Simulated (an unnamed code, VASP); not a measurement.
# C in two plane-wave programs

One calculation is typed for both programs; each brings its own data sets. How far apart do they land? The cell is taken from a series of runs on this material, whose earlier steps may have relaxed, scaled, displaced or heated it; both programs get it as it stands.

Calculated with the unnamed code; plane waves, with VASP 6.6.1 beside it; zone-centre phonons at LDA.

## Step 1: Starting point

The cell holds 2 atoms: 2 C. Cell: a = 2.445 Å, b = 2.445 Å, c = 23.800 Å, α = 90.0°, β = 90.0°, γ = 120.0°. Vacuum lies along c.

## Step 2: VASP: zone-centre phonons, LDA

Second derivatives magnify differences that forces hide, and they need a tight electronic threshold.

Lines of VASP's logs that name or quote its potential files are left out.

Contents of INCAR:

```
SYSTEM = C
PREC = Accurate
ENCUT = 600
EDIFF = 1E-08
NELM = 120
ISMEAR = 1
SIGMA = 0.15
LREAL = .FALSE.
ALGO = Normal
GGA = CA
NBANDS = 10
LORBIT = 11
LWAVE = .FALSE.
LCHARG = .FALSE.
ISIF = 2
LDIPOL = .TRUE.
IDIPOL = 3
DIPOL = 0.5 0.5 0.42
LVHAR = .TRUE.
IBRION = 8
LASPH = .TRUE.
GGA_COMPAT = .FALSE.
NELMDL = -8
KPAR = 2
```

Contents of POSCAR:

```
C
1.0
    2.4447053745      0.0000000000      0.0000000000
   -1.2223526873      2.1171769591      0.0000000000
    0.0000000000      0.0000000000     23.8000000000
C
2
Direct
    0.3333333333      0.6666666667      0.4201680672
    0.6666666667      0.3333333333      0.4201680672
```

Contents of KPOINTS:

```
Automatic mesh
0
Gamma
21 21 1
0 0 0
```

Potentials, in the order of the species: C (LDA family, release 64).

The run is started by

```
mpirun -np 2 vasp_std
```

Numbers of over 12 decimals in the logs are rounded to 6 here.

The log of the run:

```text
[banner, memory and clock lines left out]
running    2 mpi-ranks, on    1 nodes
 distrk:  each k-point on    1 cores,    2 groups
 distr:  one band on    1 cores,    1 groups

 POSCAR found type information on POSCAR C
 POSCAR found :  1 types and       2 ions
 LDA part: xc-table for (Slater(with rela. corr.)+CA(PZ))
 , standard interpolation
 POSCAR, INCAR and KPOINTS ok, starting setup
 FFT: planning ... GRIDC
 FFT: planning ... GRID_SOFT
 FFT: planning ... GRID
 WAVECAR not read
 entering main loop
       N       E                     dE             d eps       ncg     rms          rms(c)
DAV:   1     0.660163106276E+02    0.66016E+02   -0.34312E+03   960   0.639E+02
DAV:   2    -0.155965175946E+02   -0.81613E+02   -0.65499E+02  1408   0.122E+02
DAV:   3    -0.216796612985E+02   -0.60831E+01   -0.60812E+01  1378   0.487E+01
DAV:   4    -0.217337162578E+02   -0.54055E-01   -0.54047E-01  1556   0.512E+00
DAV:   5    -0.217339191693E+02   -0.20291E-03   -0.20290E-03  1404   0.286E-01
DAV:   6    -0.217339202654E+02   -0.10961E-05   -0.10953E-05  1482   0.189E-02
DAV:   7    -0.217339202771E+02   -0.11708E-07   -0.11746E-07  1500   0.136E-03
DAV:   8    -0.217339202767E+02    0.45839E-09   -0.63212E-10  1522   0.970E-05    0.666E+00
DAV:   9    -0.206011412553E+02    0.11328E+01   -0.10959E+00  1092   0.616E+00    0.380E+00
DAV:  10    -0.201918676616E+02    0.40927E+00   -0.13945E+00  1382   0.683E+00    0.989E-01
DAV:  11    -0.201836352889E+02    0.82324E-02   -0.28495E-02  1236   0.117E+00    0.182E-01
DAV:  12    -0.201825975663E+02    0.10377E-02   -0.10203E-03  1400   0.196E-01    0.110E-01
DAV:  13    -0.201799899432E+02    0.26076E-02   -0.49735E-03  1204   0.294E-01    0.116E-01
DAV:  14    -0.201800462636E+02   -0.56320E-04   -0.17050E-04  1298   0.722E-02    0.558E-02
[...]
DAV:  18    -0.201818770657E+02   -0.11789E-03   -0.57915E-06  1202   0.107E-02    0.291E-03
DAV:  19    -0.201819123816E+02   -0.35316E-04   -0.13488E-06  1130   0.421E-03    0.572E-03
DAV:  20    -0.201819242129E+02   -0.11831E-04   -0.82109E-08  1180   0.159E-03    0.108E-03
DAV:  21    -0.201819266870E+02   -0.24741E-05   -0.40063E-08  1100   0.722E-04    0.105E-03
DAV:  22    -0.201819276306E+02   -0.94361E-06   -0.16593E-08  1096   0.645E-04    0.935E-05
DAV:  23    -0.201819277065E+02   -0.75928E-07   -0.36998E-10  1252   0.115E-04    0.809E-05
DAV:  24    -0.201819277563E+02   -0.49728E-07   -0.51812E-10  1050   0.112E-04    0.968E-06
DAV:  25    -0.201819277585E+02   -0.22618E-08   -0.18814E-11  1236   0.270E-05
   1 F= -.20181928E+02 E0= -.20181800E+02  d E =-.383802E-03
 Linear response reoptimize wavefunctions to high precision
DAV:   1    -0.201819277615E+02   -0.30062E-08    0.90741E-13   970   0.267E-05
DAV:   2    -0.201819277615E+02    0.00000E+00    0.86466E-12  1546   0.158E-06
 Linear response DOF=           2
 Linear response progress:
  Degree of freedom:   1/  2
       N       E                     dE             d eps       ncg     rms          rms(c)
RMM:   1    -0.127382987695E+00   -0.12738E+00    0.82957E-03  9523   0.228E+00
RMM:   2    -0.117417653992E+00    0.99653E-02   -0.45902E-03  8413   0.490E-01    0.251E-01
RMM:   3    -0.117392270631E+00    0.25383E-04   -0.87487E-04  6582   0.213E-01    0.134E-01
RMM:   4    -0.118565136483E+00   -0.11729E-02   -0.92896E-04  6449   0.208E-01    0.148E-02
RMM:   5    -0.118486299331E+00    0.78837E-04   -0.29097E-05  7237   0.343E-02    0.232E-03
RMM:   6    -0.118492447534E+00   -0.61482E-05   -0.15971E-06  7676   0.583E-03    0.734E-04
RMM:   7    -0.118483222288E+00    0.92252E-05    0.18423E-07  8088   0.194E-03    0.237E-04
RMM:   8    -0.118485444845E+00   -0.22226E-05    0.90254E-07  8681   0.628E-04    0.452E-05
RMM:   9    -0.118485029171E+00    0.41567E-06    0.47249E-08  9221   0.200E-04    0.724E-06
RMM:  10    -0.118485107106E+00   -0.77935E-07    0.31468E-08  9600   0.668E-05    0.629E-06
RMM:  11    -0.118485070754E+00    0.36352E-07   -0.31837E-08  9759   0.366E-05    0.230E-06
RMM:  12    -0.118485047918E+00    0.22836E-07   -0.11172E-08  9539   0.256E-05    0.518E-07
RMM:  13    -0.118485055648E+00   -0.77303E-08    0.28802E-09  9752   0.225E-05    0.161E-07
 first order change of Fermi-energy   0.14070E-05
 force on displaced ion       1 direction 1 : -53.024  -0.000   0.000
 Linear response progress:
  Degree of freedom:   2/  2
       N       E                     dE             d eps       ncg     rms          rms(c)
RMM:   1    -0.140496971669E+00   -0.14050E+00    0.12457E-02  2178   0.178E+00
RMM:   2    -0.140146253509E+00    0.35072E-03   -0.14863E-03  1850   0.259E-01    0.183E-01
RMM:   3    -0.139950377269E+00    0.19588E-03   -0.11813E-04  1622   0.802E-02    0.105E-01
RMM:   4    -0.140225998334E+00   -0.27562E-03   -0.16756E-04  1971   0.868E-02    0.855E-03
RMM:   5    -0.140277365902E+00   -0.51368E-04   -0.19937E-05  1824   0.220E-02    0.469E-03
RMM:   6    -0.140399222719E+00   -0.12186E-03   -0.76955E-06  1881   0.112E-02    0.252E-03
RMM:   7    -0.140513633562E+00   -0.11441E-03   -0.67205E-06  2030   0.855E-03    0.135E-03
RMM:   8    -0.140551926072E+00   -0.38293E-04   -0.24649E-06  2150   0.497E-03    0.641E-04
RMM:   9    -0.140552846302E+00   -0.92023E-06   -0.12006E-06  2121   0.300E-03    0.259E-04
RMM:  10    -0.140543751504E+00    0.90948E-05   -0.90624E-08  2182   0.120E-03    0.163E-04
RMM:  11    -0.140536423768E+00    0.73277E-05   -0.24804E-08  2169   0.830E-04    0.637E-05
RMM:  12    -0.140534676979E+00    0.17468E-05    0.27088E-09  2175   0.195E-04    0.378E-05
RMM:  13    -0.140532904165E+00    0.17728E-05    0.18208E-08  2165   0.243E-04    0.881E-06
RMM:  14    -0.140532755002E+00    0.14916E-06    0.13398E-08  2092   0.936E-05    0.547E-06
RMM:  15    -0.140532902737E+00   -0.14773E-06   -0.87163E-09  2062   0.794E-05    0.285E-06
RMM:  16    -0.140533442401E+00   -0.53966E-06   -0.27484E-08  2094   0.596E-05    0.205E-06
RMM:  17    -0.140533628284E+00   -0.18588E-06   -0.18427E-08  2119   0.291E-05    0.114E-06
RMM:  18    -0.140533783934E+00   -0.15565E-06   -0.35965E-08  1995   0.342E-05    0.230E-07
RMM:  19    -0.140533791465E+00   -0.75306E-08   -0.35831E-08  2036   0.219E-05    0.135E-07
 first order change of Fermi-energy   0.11454E+00
 force on displaced ion       1 direction 3 :   0.000   0.000 -17.699
 Linear response finished
```

Hardware: 2 MPI ranks of Intel Xeon Platinum 8559C (Emerald Rapids), shared host.

Parts of OUTCAR (step 2):

```text
ion  position               nearest neighbor table
   1  0.333  0.667  0.420-   2 1.41   2 1.41   2 1.41
   2  0.667  0.333  0.420-   1 1.41   1 1.41   1 1.41

  LATTYP: Found a hexagonal cell.
 ALAT       =     2.4447053745
 C/A-ratio  =     9.7353244478

 Subroutine GETGRP returns: Found 24 space group operations
 (whereof 12 operations were pure point group operations)

The static configuration has the point symmetry C_6v.
 The point group associated with its full space group is D_6h.

 Found     48 irreducible k-points:

   k-points           NKPTS =     48   k-points in BZ     NKDIM =     48   number of bands    NBANDS=     10

   dimension x,y,z NGX =    20 NGY =   20 NGZ =  192
   dimension x,y,z NGXF=    40 NGYF=   40 NGZF=  384

   ENCUT  =  600.0 eV  44.10 Ry    6.64 a.u.   4.88  4.88 47.53*2*pi/ulx,y,z

   NELECT =       8.0000    total number of electrons

 k-points in reciprocal lattice and weights: Automatic mesh
   0.00000000  0.00000000  0.00000000       0.002
   0.04761905  0.00000000  0.00000000       0.014
   0.09523810  0.00000000  0.00000000       0.014
   0.14285714  0.00000000  0.00000000       0.014
   0.19047619  0.00000000  0.00000000       0.014
   0.23809524  0.00000000  0.00000000       0.014
   0.28571429  0.00000000  0.00000000       0.014
   0.33333333  0.00000000  0.00000000       0.014
   0.38095238  0.00000000  0.00000000       0.014
[...]
0.33333333  0.28571429  0.00000000       0.027
   0.33333333  0.33333333  0.00000000       0.005

 dipolmoment           0.000000      0.000000      0.000000 electrons x Angstroem

 average (electrostatic) potential at core
       1 -62.7160       2 -62.7160

  Total        0.0724569      0.0724569     -0.0438223     -0.0000000      0.0000000      0.0000000
  in kB        0.9423873      0.9423873     -0.5699609     -0.0000000      0.0000000      0.0000000
  external PRESSURE =       0.4382712 kB  Pullay stress =       0.0000000 kB

  energy-cutoff  :      600.00
  volume of cell :      123.19
      direct lattice vectors                 reciprocal lattice vectors
     2.444705374  0.000000000  0.000000000     0.409047246  0.236163537  0.000000000
    -1.222352687  2.117176959  0.000000000     0.000000000  0.472327075  0.000000000
     0.000000000  0.000000000 23.800000000     0.000000000  0.000000000  0.042016807

 POSITION                                       TOTAL-FORCE (eV/Angst)
 -----------------------------------------------------------------------------------
     -0.00000      1.41145     10.00000         0.000000      0.000000     -0.000000
      1.22235      0.70573     10.00000         0.000000     -0.000000      0.000000
 -----------------------------------------------------------------------------------
    total drift:                                0.000000      0.000000      0.000006

 Eigenvectors and eigenvalues of the dynamical matrix
 ----------------------------------------------------

   1 f  =   46.452680 THz   291.870796 2PiTHz 1549.494618 cm-1   192.112761 meV
             X         Y         Z           dx          dy          dz
     -0.000000  1.411451 10.000000     0.423914   -0.565948   -0.000000
      1.222353  0.705726 10.000000    -0.423914    0.565948    0.000000

   2 f  =   46.452680 THz   291.870796 2PiTHz 1549.494618 cm-1   192.112761 meV
             X         Y         Z           dx          dy          dz
     -0.000000  1.411451 10.000000     0.565948    0.423914   -0.000000
      1.222353  0.705726 10.000000    -0.565948   -0.423914    0.000000

   3 f  =   26.838365 THz   168.630418 2PiTHz  895.231481 cm-1   110.994508 meV
             X         Y         Z           dx          dy          dz
     -0.000000  1.411451 10.000000    -0.000000    0.000000   -0.707107
      1.222353  0.705726 10.000000     0.000000    0.000000    0.707107

   4 f  =    0.000000 THz     0.000001 2PiTHz    0.000003 cm-1     0.000000 meV
             X         Y         Z           dx          dy          dz
     -0.000000  1.411451 10.000000    -0.143091   -0.692477    0.000000
      1.222353  0.705726 10.000000    -0.143091   -0.692477    0.000000

   5 f/i=    0.000000 THz     0.000001 2PiTHz    0.000005 cm-1     0.000001 meV
             X         Y         Z           dx          dy          dz
     -0.000000  1.411451 10.000000     0.000000    0.000000    0.707107
      1.222353  0.705726 10.000000    -0.000000    0.000000    0.707107

   6 f/i=    0.000000 THz     0.000003 2PiTHz    0.000014 cm-1     0.000002 meV
             X         Y         Z           dx          dy          dz
     -0.000000  1.411451 10.000000     0.692477   -0.143091   -0.000000
      1.222353  0.705726 10.000000     0.692477   -0.143091    0.000000

 ELASTIC MODULI CONTR FROM IONIC RELAXATION (kBar)
 Direction    XX          YY          ZZ          XY          YZ          ZX
 --------------------------------------------------------------------------------
 XX         -22.4790     22.4790     -0.0000      0.0000     -0.0000     -0.0000
 YY          22.4790    -22.4790      0.0000      0.0000      0.0000      0.0000
 ZZ          -0.0000      0.0000     -0.0000     -0.0000     -0.0000     -0.0000
 XY           0.0000      0.0000     -0.0000    -22.4790     -0.0000     -0.0000
 YZ          -0.0000      0.0000     -0.0000     -0.0000      0.0000     -0.0000
 ZX          -0.0000      0.0000     -0.0000     -0.0000     -0.0000     -0.0000
 --------------------------------------------------------------------------------

 vacuum level on the upper side and lower side of the slab         1.305         1.305
```

## A check: the dipole correction in a response run

The input of VASP's phonon run in step 2 combines linear response (IBRION = 8) with the dipole correction (LDIPOL). VASP doesn't warn of that, but in this version the combination can spoil the modes that move atoms along the normal.

The rerun leaves the dipole correction out. Changes to INCAR:

```diff
-LDIPOL = .TRUE.
-IDIPOL = 3
-DIPOL = 0.5 0.5 0.42
-LVHAR = .TRUE.
```

The runs of the test:

| run | LDIPOL |
| --- | --- |
| first run | on |
| rerun | off |
| finite displacements | on |

The modes in cm⁻¹, with imaginary ones negative and each column sorted, so that a row need not be the same vibration throughout:

| no. | first run | rerun | finite displacements |
| --- | --- | --- | --- |
| 1 | 0.0 | 0.0 | 0.0 |
| 2 | 0.0 | 0.0 | 0.0 |
| 3 | 0.0 | 0.0 | 0.0 |
| 4 | 895.2 | 895.2 | 895.4 |
| 5 | 1549.5 | 1549.5 | 1561.6 |
| 6 | 1549.5 | 1549.5 | 1561.6 |

Finite displacements (IBRION = 6) are an independent check, and do work with the dipole correction. Row by row, the rerun and that check differ by at most 12.2 cm⁻¹. Differences are taken before rounding. The first run was on 2 MPI ranks of Intel Xeon Platinum 8559C (Emerald Rapids), shared host. The new runs used another build of VASP 6.6.1, on 2 MPI ranks of AMD EPYC (Zen 3) in a virtual machine, shared host.

Row by row, the first run and the rerun differ by at most 0.1 cm⁻¹. The other numbers above are still those of the first settings.

(Part 1 of 2 ends here.)

[Lines on the potential files, build, host, timing and source positions are cut from VASP's logs without a mark.]

[Logs are printed without paths, hosts, clocks, repeated set-up lines and the standing remarks that a program may print on its own settings, such as how far it seeks lower states.]

[Hosts, paths, dates, database ids (printed as entryN), source tags and the programs' standing remarks are cut or masked in the printed files.]
